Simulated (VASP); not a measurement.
# CdTe (F-43m) in VASP: settings compared, part 2 of 2

VASP 6.6.1. The steps go on from the part before.

### Step 3. G0W0 quasiparticle levels, LDA

Input file POSCAR:

```
CdTe
1.0
    0.0000000000      3.2799012430      3.2799012430
    3.2799012430      0.0000000000      3.2799012430
    3.2799012430      3.2799012430      0.0000000000
Cd Te
1 1
Direct
    0.0000000000      0.0000000000      0.0000000000
    0.2500000000      0.2500000000      0.2500000000
```

Input file INCAR.step1:

```
SYSTEM = CdTe
  PREC = Accurate
  ENCUT = 500
  EDIFF = 1E-8
  ISMEAR = 0
  SIGMA = 0.01
  LREAL = .False.
  LASPH = .True.
  NELM = 100
  ALGO = Normal
  LWAVE = .True.
  LCHARG = .False.
```

Input file INCAR.step2:

```
SYSTEM = CdTe
  PREC = Accurate
  ENCUT = 500
  EDIFF = 1E-8
  ISMEAR = 0
  SIGMA = 0.01
  LREAL = .False.
  LASPH = .True.
  NELM = 1
  ALGO = Exact
  LWAVE = .True.
  LCHARG = .False.
  NBANDS = 102
  LOPTICS = .True.
  ISTART = 1
```

Input file INCAR.step3:

```
SYSTEM = CdTe
  PREC = Accurate
  ENCUT = 500
  EDIFF = 1E-8
  ISMEAR = 0
  SIGMA = 0.01
  LREAL = .False.
  LASPH = .True.
  ALGO = EVGW0
  LWAVE = .False.
  LCHARG = .False.
  NELMGW = 1
  NBANDS = 102
  ENCUTGW = 60.0
  NOMEGA = 48
  PRECFOCK = Fast
  ISTART = 1
  NBANDSGW = 17
```

Input file KPOINTS:

```
Automatic mesh
0
Gamma
  4 4 4
  0 0 0
```

Potentials or basis: VASP PAW LDA potentials, release 64 (Cd_GW, Te_GW).

Run with:

```sh
$ cat potpaw_LDA.64/Cd_GW/POTCAR potpaw_LDA.64/Te_GW/POTCAR > POTCAR
$ cp INCAR.step1 INCAR
$ mpirun -np 1 vasp_std > vasp.out
$ cp INCAR.step2 INCAR
$ mpirun -np 1 vasp_std > vasp.out
$ cp INCAR.step3 INCAR
$ mpirun -np 1 vasp_std > vasp.out
```

OUTCAR:

```text
SYSTEM = CdTe
   PREC = Accurate
   ENCUT = 500
   EDIFF = 1E-8
   ISMEAR = 0
   LREAL = .False.
   LASPH = .True.
   NELMGW = 1
   ENCUTGW = 60.0
   PRECFOCK = Fast
   ISTART = 1

 ion  position               nearest neighbor table
   1  0.000  0.000  0.000-   2 2.84   2 2.84   2 2.84   2 2.84
   2  0.250  0.250  0.250-   1 2.84   1 2.84   1 2.84   1 2.84

  LATTYP: Found a face centered cubic cell.
 ALAT       =     6.5598024860

  Lattice vectors:

 A1 = (   0.0000000000,   3.2799012430,   3.2799012430)
 A2 = (   3.2799012430,   0.0000000000,   3.2799012430)
 A3 = (   3.2799012430,   3.2799012430,   0.0000000000)

Analysis of symmetry for initial positions (statically):
[... 5 lines left out ...]
 face centered cubic supercell.

 Subroutine GETGRP returns: Found 24 space group operations
 (whereof 24 operations were pure point group operations)
 out of a pool of 48 trial point group operations.

The static configuration has the point symmetry T_d .

Analysis of symmetry for dynamics (positions and initial velocities):
[... 5 lines left out ...]
 face centered cubic supercell.

 Subroutine GETGRP returns: Found 24 space group operations
 (whereof 24 operations were pure point group operations)
 out of a pool of 48 trial point group operations.

The dynamic configuration has the point symmetry T_d .

 Subroutine INISYM returns: Found 24 space group operations
 (whereof 24 operations are pure point group operations),
 and found     1 'primitive' translations

----------------------------------------------------------------------------------------

                                     Primitive cell

  volume of cell :      70.5687

  direct lattice vectors                    reciprocal lattice vectors
[... 65 lines left out ...]
   LNONCOLLINEAR =      F non collinear calculations
   LSORBIT =      F    spin-orbit coupling
   LASPH  =      T    aspherical Exc in radial PAW
   ENCUT  =  500.0 eV  36.75 Ry    6.06 a.u.   8.46  8.46  8.46*2*pi/ulx,y,z
   NELM   =     60;   NELMIN=  2; NELMDL=  0     # of ELM steps
   EDIFF  = 0.1E-07   stopping-criterion for ELM
   LREAL  =      F    real-space projection
   EDIFFG = 0.1E-06   stopping-criterion for IOM
   NSW    =      0    number of steps for IOM
   IBRION =     -1    ionic relax: 0-MD 1-quasi-New 2-CG
   NFREE  =      0    steps in history (QN), initial steepest desc. (CG)
   ISIF   =      0    stress and relaxation
   ISYM   =      3    0-nonsym 1-usesym 2-fastsym
   POTIM  = 0.5000    time-step for ionic-motion
   TEBEG  =    0.0;   TEEND  =   0.0 temperature during run
   PSTRESS=    0.0 pullay stress
   NELECT =      18.0000    total number of electrons
   NUPDOWN=      -1.0000    fix difference up-down
   EMIN   =  10.00;   EMAX   =-10.00  energy-range for DOS
   EFERMI =   0.00;   METHOD = LEGACY
   ISMEAR =     0;   SIGMA  =   0.01  broadening in eV -4-tet -1-fermi 0-gaus
   EFERMI_NEDOS =   21; number of points for ismear=-14 and -15
   IALGO  =     38    algorithm
   IMIX   =      4    mixing-type and parameters
     AMIX     =   0.40;   BMIX     =  1.00
     AMIX_MAG =   1.60;   BMIX_MAG =  1.00
  volume/ion in A,a.u.               =      35.28       238.11
  Fermi-wavevector in a.u.,A,eV,Ry     =   1.038233  1.961976 14.666102  1.077928
  Thomas-Fermi vector in A             =   2.172708
   LORBIT       =      0    0 simple, 1 ext, 2 COOP (PROOUT), +10 PAW based schemes
   GGA     = CA    functional components
   LHFCALC =     T    Hartree Fock is set to
   PRECFOCK=fast      Normal, Fast or Accurate (Low or Medium for compatibility)
   ENCUT4O =  -1.0   cutoff for four orbital integrals eV
   NKREDX  =     1    reduce k-point grid by
   NKREDY  =     1    reduce k-point grid by
   NKREDZ  =     1    reduce k-point grid by
   AEXX    =    1.0000 exact exchange contribution
   HFSCREEN=    0.0000 screening length (either q_TF or 0.3 A-1)
   HFSCREENC=   0.0000 screening length for correlation (either q_TF or 0.3 A-1)
   ENCUTFOCK=  -1.0 apply spherical cutoff to Coloumb kernel
   IVDW    =     0    specifies the selected vdW correction
   LEPSILON=     F    determine dielectric tensor
   LRPA    =     F    only Hartree local field effects (RPA)
   LRPAFORCE           =     F    calculate RPA forces
   ENCUTGW             =  60.0    cutoff for response function in eV
   ENCUTGWSOFT         =  48.0    soft cutoff for Coulomb kernel in GW response function in eV
   ENCUTLF             =  -1.0    cutoff for local field effects
   NELMGW              =     1    number of iterations in solving QP/BSE equation
   NELMHF              =     1    number of iterations in the inner HF iteration
   NKREDLFX            =     1    NKREDLFY  =   1   NKREDLFZ  =   1
 non-spin polarized calculation
 Gauss-broadening in eV      SIGMA  =   0.01
  energy-cutoff  :      500.00
  volume of cell :       70.57
 maximum number of plane-waves:      1812
 NGX is ok and might be reduce to    36
  NGX = 20; NGY = 20; NGZ = 20
   NGX = 17   NGY = 17   NGZ = 17
 maximum number of plane-waves:        80
 NGX is ok and might be reduce to    14

 QP shifts <psi_nk| G(iteration)W_0 |psi_nk>: iteration 1
 for sc-GW calculations column KS-energies equals QP-energies in previous step
 and V_xc(KS)=  KS-energies - (<T + V_ion + V_H > + <T+V_H+V_ion>^1  + <V_x>^1)

 k-point   1 :       0.0000    0.0000    0.0000
  band No.  KS-energies  QP-energies   sigma(KS)   V_xc(KS)     V^pw_x(r,r')   Z            occupation Imag(sigma)

      1      -8.2630      -8.1547     -11.0287     -11.2050     -17.1832       0.6143       2.0000       0.9476
      2      -5.4330      -6.8669     -17.4181     -15.2994     -22.9390       0.6768       2.0000       0.2650
      3      -5.4330      -6.8669     -17.4181     -15.2994     -22.9390       0.6768       2.0000       0.2650
      4      -5.4330      -6.8669     -17.4181     -15.2994     -22.9390       0.6768       2.0000       0.2650
      5      -5.1975      -6.7030     -17.7313     -15.5203     -23.1689       0.6810       2.0000       0.2125
      6      -5.1975      -6.7030     -17.7313     -15.5203     -23.1689       0.6810       2.0000       0.2125
[... 143 lines left out ...]
      3      -5.3160      -6.7751     -17.5500     -15.4034     -23.0455       0.6797       2.0000       0.2515
      4      -5.2245      -6.7210     -17.6976     -15.4962     -23.1508       0.6798       2.0000       0.2207
      5      -5.1965      -6.6928     -17.7070     -15.5055     -23.1524       0.6797       2.0000       0.2151
      6      -4.6771      -5.9040     -16.9927     -15.2047     -22.3427       0.6862       2.0000       0.2967
[... 9 lines left out ...]
     16      13.8139      14.3677      -9.1959      -9.9554      -4.0045       0.7291       0.0000      -0.4909
     17      14.1436      14.6514      -8.5397      -9.2398      -3.3003       0.7254       0.0000      -0.4426
```

OUTCAR.step1:

```text
SYSTEM = CdTe
   PREC = Accurate
   ENCUT = 500
   EDIFF = 1E-8
   ISMEAR = 0
   LREAL = .False.
   LASPH = .True.
[... 329 lines left out ...]
      0.00000      0.00000      0.00000         0.000000      0.000000      0.000000
      1.63995      1.63995      1.63995        -0.000000     -0.000000     -0.000000
 -----------------------------------------------------------------------------------
    total drift:                                0.000000      0.000000      0.000000

  FREE ENERGIE OF THE ION-ELECTRON SYSTEM (eV)
  ---------------------------------------------------
  free  energy   TOTEN  =        -5.9762195603 eV

  energy  without entropy=       -5.9762195603  energy(sigma->0) =       -5.97621956
```

It took 8.1 min on 1 thread of Intel Xeon 8259CL, shared host; peak memory 0.87 GiB.

What came out:

- Band gap on the k mesh, mean-field level: 0.42 eV, direct
- Quasiparticle gap: 1.13 eV
- Least direct quasiparticle gap: 1.13 eV

Caveat: screening cutoff and mesh are small and nothing is extrapolated, so the quasiparticle values aren't converged; spin-orbit coupling is left out, which moves the levels of the heavy elements.

A second look at the settings:

The output of one of the VASP runs behind these results (CdTe, GW on LDA, 4×4×4 mesh) holds a warning:

```
Automatic setting of frequency mesh for GW failed. Frequency mesh
properly not suitable for determining QP energies. Consider
increasing number of kpoints.
```

The frequency grid, with NOMEGA = 48 and OMEGAMAX left to VASP, is too coarse for a Kohn–Sham gap of 0.42 eV. The warning speaks of k-points, but it appears when OMEGAMAX/NOMEGA is more than about half the Kohn–Sham gap, and a denser frequency grid ends it on the same k mesh.

The run was repeated with these lines in the INCAR, all else as before:

```
NOMEGA = 160
OMEGAMAX = 30
```

The warning no longer appears. A third run, with NOMEGA = 256, tests whether that is enough.

|  | first run | second run | third run |
| --- | --- | --- | --- |
| quasiparticle gap (eV) | 1.13 | 1.13 | 1.11 |

Here the coarse grid did little harm: the three gaps lie within 0.02 eV. That could only be known by checking. The k mesh, the bands and the response cutoff are unchanged, so this says nothing about their convergence.

All runs used VASP 6.6.1, the later ones in a build with local bug fixes that don't change this comparison. The second took 246 s on one core of an Intel Xeon Platinum 8259CL, on a shared host.
